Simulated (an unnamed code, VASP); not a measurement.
# Ta (Ta(100) film of 4 layers): VASP beside the unnamed code, part 3 of 3

Aim: how closely do two programs agree when they are given the same cell, functional and k mesh? The cell is taken from a series of runs on this material, whose earlier steps may have relaxed, scaled, displaced or heated it; both programs get it as it stands.

VASP 6.6.1 and the unnamed code.

So far: Starting point; VASP: zone-centre phonons, LDA.

### Step 3. The unnamed code: zone-centre phonons, LDA

Level of this step: the unnamed code beside VASP: Kohn-Sham DFT, plane waves, LDA (unnamed code).

The unnamed code runs on its default PAW (the set named soft_2) files.

The same cell, functional (in two slightly different forms), mesh and smearing now go to the unnamed code, which takes its cutoff from its data sets.

Contents of input.yaml:

```yaml
crystal:
  lattice:
    - [3.0858718258, 0.0, 0.0]
    - [0.0, 3.0858718258, 0.0]
    - [0.0, 0.0, 33.730000104]
  atoms:
    - { symbol: Ta, position: [0.0, 0.0, 0.1609998188] }
    - { symbol: Ta, position: [0.5, 0.5, 0.2111725911] }
    - { symbol: Ta, position: [0.0, 0.0, 0.262144929] }
    - { symbol: Ta, position: [0.5, 0.5, 0.3123177013] }
  periodic: [true, true, false]
kpoints:
  mp_grid: { grid: [6, 6, 1] }
hamiltonian:
  xc: lda
scf:
  occupations: { method: methfessel_paxton, width: 0.2 }
output:
  eigenvalues: true
phonons:
  method: dfpt
  qmesh: [2, 2, 1]
  temperatures: { t_max: 1000, t_step: 50 }
  qpath:
    path: [[0.0, 0.0, 0.0], [0.0, 0.5, 0.0], [0.5, 0.5, 0.0], [0.0, 0.0, 0.0]]
    npoints: 10
```

Run with:

```console
dft run input.yaml --threads 4 --pin off --max-ram 16384MiB --backend cpu --events-out ev --progress --plain --runs-dir out
```

Numbers of over 12 decimals in the logs are rounded to 6 here.

The program printed:

```text
Warning: crystal.symmetry: narrowed to the stabiliser of the run's FFT grids — unitary ops 16 → 8. A phonons.method: dfpt run fills in the rows of the dynamical matrix that it does not solve by its symmetry operations, which is exact only for operations that map its FFT grids onto themselves: filled in by any other, the frequencies could depend on the order in which like atoms are typed, or, by more than the grids' own error, on where the crystal sits among the grids' points. Excluded: 8 operations. The run can therefore solve more perturbations, solve them on more k-points, or both, and cost more. [rest of the remark cut]
Engine: dft, aarch64-unknown-linux-gnu
Pseudopotentials: kind: paw
Pseudopotential: Ta, paw, valence charge 13, recommended cutoff 420 eV (normal), Ta.paw
Functional definition: SPW92
  exchange = slater_x
  correlation = pw_c
Crystal: 4 atoms, lattice volume = 321.197 Å³
Basis set: ecut = 420 eV, 6313 PW (Γ), exchange–correlation on 48×48×480 points (8 copies of the dense FFT grid, shifted against one another)
Bands: 32, of which v1, the nominal top of the filled ones, is band 26 counted from 1 (25 counted from 0)
Symmetry: 16 space group operations
k-points: 10 of 36 (irreducible under 8 space group operations)
Non-local potential: Ta, projectors of the file, l = 0: 3, l = 1: 2, l = 2: 2, l = 3: 1
PAW form: soft (Blöchl's): semilocal exchange-correlation on the pseudo side does not see the compensation charge
PAW frozen core: Ta, regenerated for the run's functional, and the local potential with it (the file was generated under x = pbe(κ = 0.804, μ = 0.219515), c = pbe(β = 0.066725))
PAW one-centre angular grid: Ta, 590 points (default); XC on 64 Gauss nodes
Initial density: superposition of atomic densities (neutral atoms: chi_scale 0, normalization atom), corrected by the library's trained network
Initial wavefunctions: pseudopotential atomic-orbital guess
Functional: x = slater, c = lda
SCF iter   1: F=—  HF=-38726.531527 eV  |F-HF|=—  |Δ(HF+E_count)|=         —  Δρ=8.10e-3  dr2=1.83e0  ethr=1.77e-3  ⟨swp⟩=11.8  Hψ=2163  notcnv=0
preconditioner: auto → LDOS  [metal: Δε(μ)=0.131 eV  Ē_g=3.755 eV  σ=0.200 eV  W_gap=0.47  n_scr=20 (ndim 8)  ℏωp=9.3 eV  f_vac=0.710  D(μ)=2.65/eV (n_scr^D=12)  β→1.0]
SCF iter   2: F=—  HF=-38726.533142 eV  |F-HF|=—  |Δ(HF+E_count)|=   1.62e-3  S|Δr|=    0.00e0  Δρ=8.37e-3  dr2=2.35e0  ethr=1.77e-3  ⟨swp⟩=3.7  Hψ=648  notcnv=0  defer=4
SCF iter   3: F=—  HF=-38726.402938 eV  |F-HF|=—  |Δ(HF+E_count)|=   1.30e-1  S|Δr|=    0.00e0  Δρ=1.22e-3  dr2=1.18e-2  ethr=1.77e-3  ⟨swp⟩=3.1  Hψ=480  notcnv=0  defer=4
SCF iter   4: F=—  HF=-38726.405110 eV  |F-HF|=—  |Δ(HF+E_count)|=   2.17e-3  S|Δr|=    0.00e0  Δρ=7.09e-4  dr2=2.36e-3  ethr=2.28e-5  ⟨swp⟩=3.5  Hψ=715  notcnv=0  defer=4
SCF iter   5: F=—  HF=-38726.404269 eV  |F-HF|=—  |Δ(HF+E_count)|=   8.40e-4  S|Δr|=    0.00e0  Δρ=2.35e-4  dr2=1.76e-4  ethr=4.55e-6  ⟨swp⟩=3.2  Hψ=593  notcnv=0  defer=4
SCF iter   6: F=—  HF=-38726.404309 eV  |F-HF|=—  |Δ(HF+E_count)|=   3.92e-5  S|Δr|=    0.00e0  Δρ=1.67e-4  dr2=8.74e-5  ethr=3.39e-7  ⟨swp⟩=3.7  Hψ=732  notcnv=0  defer=4
SCF iter   7: F=—  HF=-38726.404284 eV  |F-HF|=—  |Δ(HF+E_count)|=   2.41e-5  S|Δr|=    0.00e0  Δρ=4.06e-5  dr2=4.30e-6  ethr=1.68e-7  ⟨swp⟩=3.9  Hψ=817  notcnv=0  defer=4
SCF iter   8: F=—  HF=-38726.404233 eV  |F-HF|=—  |Δ(HF+E_count)|=   5.13e-5  S|Δr|=    0.00e0  Δρ=2.08e-5  dr2=1.00e-6  ethr=8.27e-9  ⟨swp⟩=3.3  Hψ=750  notcnv=0
SCF iter   9: F=—  HF=-38726.404233 eV  |F-HF|=—  |Δ(HF+E_count)|=   2.65e-7  S|Δr|=    0.00e0  Δρ=6.10e-6  dr2=7.15e-8  ethr=1.93e-9  ⟨swp⟩=4.0  Hψ=779  notcnv=0
SCF iter  10: F=—  HF=-38726.404233 eV  |F-HF|=—  |Δ(HF+E_count)|=   1.14e-8  S|Δr|=    0.00e0  Δρ=5.56e-7  dr2=8.92e-10  ethr=1.37e-10  ⟨swp⟩=3.4  Hψ=732  notcnv=0
SCF iter  11: F=—  HF=-38726.404233 eV  |F-HF|=—  |Δ(HF+E_count)|=   3.63e-9  S|Δr|=    0.00e0  Δρ=1.24e-7  dr2=6.63e-11  ethr=1.71e-12  ⟨swp⟩=4.7  Hψ=1012  notcnv=0
SCF iter  12: F=-38726.404233 eV  HF=-38726.404233 eV  |F-HF|=2.91e-11  |Δ(HF+E_count)|=  4.51e-10  S|Δr|=    0.00e0  Δρ=2.95e-8  dr2=3.65e-12  ethr=1.00e-12  ⟨swp⟩=17.6  Hψ=2564  notcnv=0
SCF 1 converged in 12 iterations: F = -38726.404233 eV  dr2 = 3.65e-12
  greatest PAW one-centre occupation: 1.000 electrons in one spin orbital (limit 2), on the Ta atom at site 2 (counted from 0), in its partial waves of l = 0
phonons: the bands overlap, so this run is a metal and interpolates without the dipole-dipole term. If the crystal is really an insulator or semiconductor, its LO-TO splitting is missing
NSCF: frozen V_eff on 10 k-points
WARN: eigensolver did not converge (k=0): 1 band(s) unlocked after 2 eigensolves, warm-restarted (20 sweeps on the last) at ethr=1.51e-12 eV (storage-precision floor; scheduled 1.00e-12 eV) (lowest unlocked band 31, counted from 0; max residual 1.41e-5 eV among the unlocked bands, 1.41e-5 eV over every band; other slots of this pass that fall short are told together in one closing line; warning suppressed until the next SCF loop or pass starts)
WARN: eigensolver did not converge in 3 slots of this pass, the one above among them; of largest residual over every band (k=1): 1 band(s) unlocked (lowest unlocked band 31, counted from 0; max residual 1.93e-2 eV among the unlocked bands, 1.93e-2 eV over every band); of lowest unlocked band (k=0): band 31
NSCF: frozen V_eff on 16 k-points
DFPT response loops at q = (0, 0, 0) (fractional): preconditioner auto → none (partly filled bands, converged f_vac=0.709); β = 0.50; Broyden in place of MSR1
NSCF: frozen V_eff on 32 k-points
DFPT response loops at q = (0, -0.5, 0) (fractional): mixed as the last ones told, above
NSCF: frozen V_eff on 32 k-points
DFPT response loops at q = (-0.5, -0.5, 0) (fractional): mixed as the last ones told, above
SCF converged after 12 iterations
Stability not checked: this state was not tested for a lower state beside it, because cold or Methfessel-Paxton smearing, or corrected tetrahedra, fill the levels in a way that the test cannot read (fill_not_monotonic; see scf.lower_state_search)
Free energy (F): -38726.404233 eV
Harris-Foulkes:  -38726.404233 eV  (|F-HF|=2.91e-11)
Internal energy: -38726.420131 eV  (E = F + TS)
E sigma→0 (E₀):  -38726.408207 eV
Entropy (-TS):   0.015898 eV (3.975 meV/atom)
Fermi energy:    -4.417906 eV
--- Per-component energies (eV) ---
  E_band       = -1639.777066
  E_kinetic    = 1467.102334
  E_local      = -160895.169424  (includes V_loc(G=0)·N_el)
  E_nonlocal   = 84.567044
  E_hartree    = 79494.900566
  E_xc         = -865.358453
  E_vxc        = -813.678498  (∫ρ·V_xc dr)
  E_paw        = -32596.176547  (= ΣΔE_a)
  E_vpaw       = -472.400099  (= ΣTr[D̂ρ^β])
  E_aug_tail   = 0.000582  (compensation charges beyond the density's cutoff)
  E_ewald      = 74582.678156
  E_core_change = 1.035611  (= ΣΔE_core)
  E_smearing   = 0.015898  (= −TS)
  E_closure    = 0.000000  (closes the sum)
  Σ components = -38726.404233   (vs F -38726.404233, Δ=0.00e0)
--- Band table (eV; the first three rows and the last of 10) ---
  k-point 0: bands = [... 22 lower, -5.2450, -4.8903, -4.5621, -4.2988, -4.2988, -3.5586, -3.5586, -2.8476, ... 2 higher]
  k-point 1: bands = [... 22 lower, -5.4772, -5.0111, -4.7507, -4.4592, -4.3633, -3.7886, -3.5030, -3.1629, ... 2 higher]
  k-point 2: bands = [... 22 lower, -5.2641, -5.2536, -5.2211, -5.0990, -4.5684, -3.7460, -3.6630, -3.2006, ... 2 higher]
  k-point 9: bands = [... 22 lower, -6.4179, -6.4179, -4.6019, -4.6019, -1.9901, -1.9901, -1.5787, -1.5787, ... 2 higher]
--- Phonons (Γ-DFPT): 8 representative perturbations + reference (Σ response iterations 36) ---
  ASR residual: 9.691e-5 → 0.000e0 eV/Å²; symmetrization residual: 3.605e-5 eV/Å²
  The last average, over the group as it would stand without the narrowing to the FFT grids, took up to 6.478e-6 eV/Å² of the zone centre's force constants
  ASR residual per site (eV/Å²): 8.38e-5 7.93e-5 7.42e-5 9.69e-5
  Γ frequencies (cm⁻¹): -22.64 -22.64 0.00 0.00 0.00 61.33 61.33 88.66 140.85 149.81 149.81 219.42
--- Phonons (arbitrary-q DFPT): 3 irreducible q on the 2×2×1 mesh ---
  q = [0.0000, 0.0000, 0.0000] (star 1, of the zone-centre solve; hermiticity 4.21e-6, symmetrization 3.47e-13, taken by the last average 3.78e-7): -22.64 -22.64 -0.00 0.00 0.00 61.33 61.33 88.66 140.85 149.81 149.81 219.42
  q = [0.0000, -0.5000, 0.0000] (star 2, 12 solved perturbations on 16 of 36 k-point pairs; hermiticity 2.62e-6, symmetrization 4.53e-9, taken by the last average 5.72e-7): 9.79 9.79 23.01 23.01 86.94 86.94 115.50 115.50 130.86 130.86 202.45 202.45
  q = [-0.5000, -0.5000, 0.0000] (star 1, 8 solved perturbations in 104 linear systems a pass and spin channel, the states on 16 of 36 k-point pairs; hermiticity 8.44e-6, symmetrization 6.08e-9, taken by the last average 3.63e-7): 50.16 50.16 59.33 59.33 120.83 120.83 159.86 159.86 161.20 161.20 201.30 201.30
  sum rule: each row above includes the acoustic sum rule's correction from the zone centre's row sums; it moved no ω² by more than (0.38 cm⁻¹)²
  mesh force constants: q→R imaginary residual 1.24e-17; ASR residual 9.691e-5 → 0.000e0 eV/Å²; symmetrization residual 5.329e-15 eV/Å²
  interpolated dispersion: 31 rows × 12 modes
  density of states and harmonic sums: on the 20×20×1 q-mesh, interpolated from the force constants of a 2×2×1 supercell (no non-analytic term)
  largest difference from the sums on the solved wave vectors: F 3.11e-2 eV, S 7.57e-5 and C_V 4.46e-5 eV/K
  zero-point energy: 0.075116 eV/cell   skipped modes (ω ≤ 0): 52, of them read as no rigid motion or as one in doubt: 49 (7.250e-1 modes/cell left out, lowest -51.13 cm⁻¹)   left out of the sums: 6.10e-2 of the cell's modes: C_V's classical limit lies that fraction below 3 k_B per atom; for a crystal, a wire or a layer, F and S can be off by more, and a phonons.interpolated_qmesh denser along its periods is the remedy for the sampling
```

It took 2.1 min on 4 threads of Arm Neoverse V2, shared host; peak memory 1 GiB.

### Step 4. Differences

Known differences besides the potentials themselves: the unnamed code cuts the interaction across the vacuum, VASP repeats the sheet with a dipole correction (LDIPOL); VASP's run holds the zone centre alone; the data sets hold 52 valence electrons in the unnamed code (on its default PAW (the set named soft_2) files) and 44 in VASP; the cutoff is 420 eV in the unnamed code and 500 eV in VASP; VASP's log shows a relativistic correction to its local exchange, the unnamed code's none. Total energies have different zeros and are not compared.

The two programs side by side:

```csv
quantity,unnamed code,VASP,difference
frequency 1 of the sorted lists (cm⁻¹),-22.6,-74.4,+51.7
```

That frequency is where the two lists differ most. Here are all the zone-centre modes by rising frequency (cm⁻¹; imaginary ones negative). Three are rigid translations and should lie at zero:

```
program                                                                          modes
 unnamed     -22.6, -22.6, 0.0, 0.0, 0.0, 61.3, 61.3, 88.7, 140.8, 149.8, 149.8, 219.4
   VASP  -74.4, -23.0, -23.0, -0.1, -0.1, 61.0, 61.0, 88.1, 149.3, 149.3, 158.1, 219.8
```

Not compared: the zone-centre modes one by one (VASP has an acoustic mode far from zero). Where the cell holds vacuum, a pressure given here is an average over it and none of the material.

### Step 5. Other set-ups

Further runs change the set-up of one program: the unnamed code's method, potentials or start, or VASP's data sets, cutoff or form of LDA. The table gives that difference for each run.

```csv
run,frequency 1 of the sorted lists (cm⁻¹)
as above,52
VASP with the data sets Ta_sv_GW,42
```

### Step 6. What came out

- difference in frequency 1 of the sorted lists (zone-centre phonons, LDA): 52 cm⁻¹

In words: The difference in frequency 1 of the sorted lists is 52 cm⁻¹ (zone-centre phonons, LDA). The data sets hold unlike numbers of valence electrons (52 in the unnamed code and 44 in VASP), so part of the differences may come from the potentials. For zone-centre phonons, LDA, no further run moves any of the tabulated differences by more than a quarter of its size. How closely two codes agree says nothing of how well the functional describes the real material.

### A fault in the set-up: the dipole correction in a response run

The main run discussed here is from an earlier part, so its input isn't shown above.

The input of VASP's phonon run of Ta at LDA with Ta_pv combines linear response (IBRION = 8) with the dipole correction (LDIPOL). VASP doesn't warn of that, but in this version the combination can spoil the modes that move atoms along the normal. The modes show it: a free slab can be moved in any direction at no cost, so three of them must be zero, yet only two lie within 10 cm⁻¹ of zero.

The rerun leaves the dipole correction out. Changes to INCAR:

```diff
-LDIPOL = .TRUE.
-IDIPOL = 3
-DIPOL = 0.5 0.5 0.237
-LVHAR = .TRUE.
```

Before and after:

| run | LDIPOL |
| --- | --- |
| first run | on |
| rerun | off |
| finite displacements | on |

The modes in cm⁻¹, with imaginary ones negative and each column sorted, so that a row need not be the same vibration throughout:

| no. | first run | rerun | finite displacements | unnamed code, unchanged |
| --- | --- | --- | --- | --- |
| 1 | -74.4 | -23.0 | -24.7 | -22.6 |
| 2 | -23.0 | -23.0 | -24.7 | -22.6 |
| 3 | -23.0 | -0.1 | -0.2 | 0.0 |
| 4 | -0.1 | 0.0 | -0.2 | 0.0 |
| 5 | -0.1 | 0.0 | -0.1 | 0.0 |
| 6 | 61.0 | 60.9 | 60.2 | 61.3 |
| 7 | 61.0 | 60.9 | 60.2 | 61.3 |
| 8 | 88.1 | 86.6 | 86.5 | 88.7 |
| 9 | 149.3 | 139.5 | 138.5 | 140.8 |
| 10 | 149.3 | 149.3 | 149.3 | 149.8 |
| 11 | 158.1 | 149.3 | 149.3 | 149.8 |
| 12 | 219.8 | 219.9 | 219.6 | 219.4 |

Finite displacements (IBRION = 6) are an independent check, and do work with the dipole correction. Row by row, the rerun and that check differ by at most 1.7 cm⁻¹. The first run was on 2 MPI ranks of AMD EPYC 9R45 (Zen 5), shared host. The new runs used another build of VASP 6.6.1, on 2 MPI ranks of AMD EPYC (Zen 3) in a virtual machine, shared host.

The same test was made on these other runs of the study (modes are numbered from the lowest):

| run | quantity | first | rerun |
| --- | --- | --- | --- |
| LDA phonon run, Ta_sv_GW | mode 1 (cm⁻¹) | -65.0 | -24.4 |
|  | mode 12 (cm⁻¹) | 182.9 | 219.6 |

The run with the data sets Ta_sv_GW had the dipole correction on too, so the difference in frequency given for it above doesn't measure what the data sets change. Leaving the correction out isn't enough on that run's build of VASP, whose linear response has a second fault on this input. The rerun's build doesn't show it. Row by row, its rerun and the unnamed code differ by at most 2.2 cm⁻¹.

Row by row, the first run and the rerun differ most at no. 1 (-74.4 against -23.0 cm⁻¹), no. 3 (-23.0 against -0.1 cm⁻¹) and no. 9 (149.3 against 139.5 cm⁻¹). Row by row, the rerun and the unnamed code differ by at most 2.1 cm⁻¹. These values supersede the first ones. Other numbers and conclusions that rest on the first run may be off too.

[Lines on the potential files, build, host, timing and source positions are cut from VASP's logs without a mark.]

[Logs are printed without paths, hosts, clocks, repeated set-up lines and the standing remarks that a program may print on its own settings, such as how far it seeks lower states.]

[Hosts, paths, dates, database ids (printed as entryN), source tags and the programs' standing remarks are cut or masked in the printed files.]

[VASP runs that did not converge can be left out without a line of their own.]
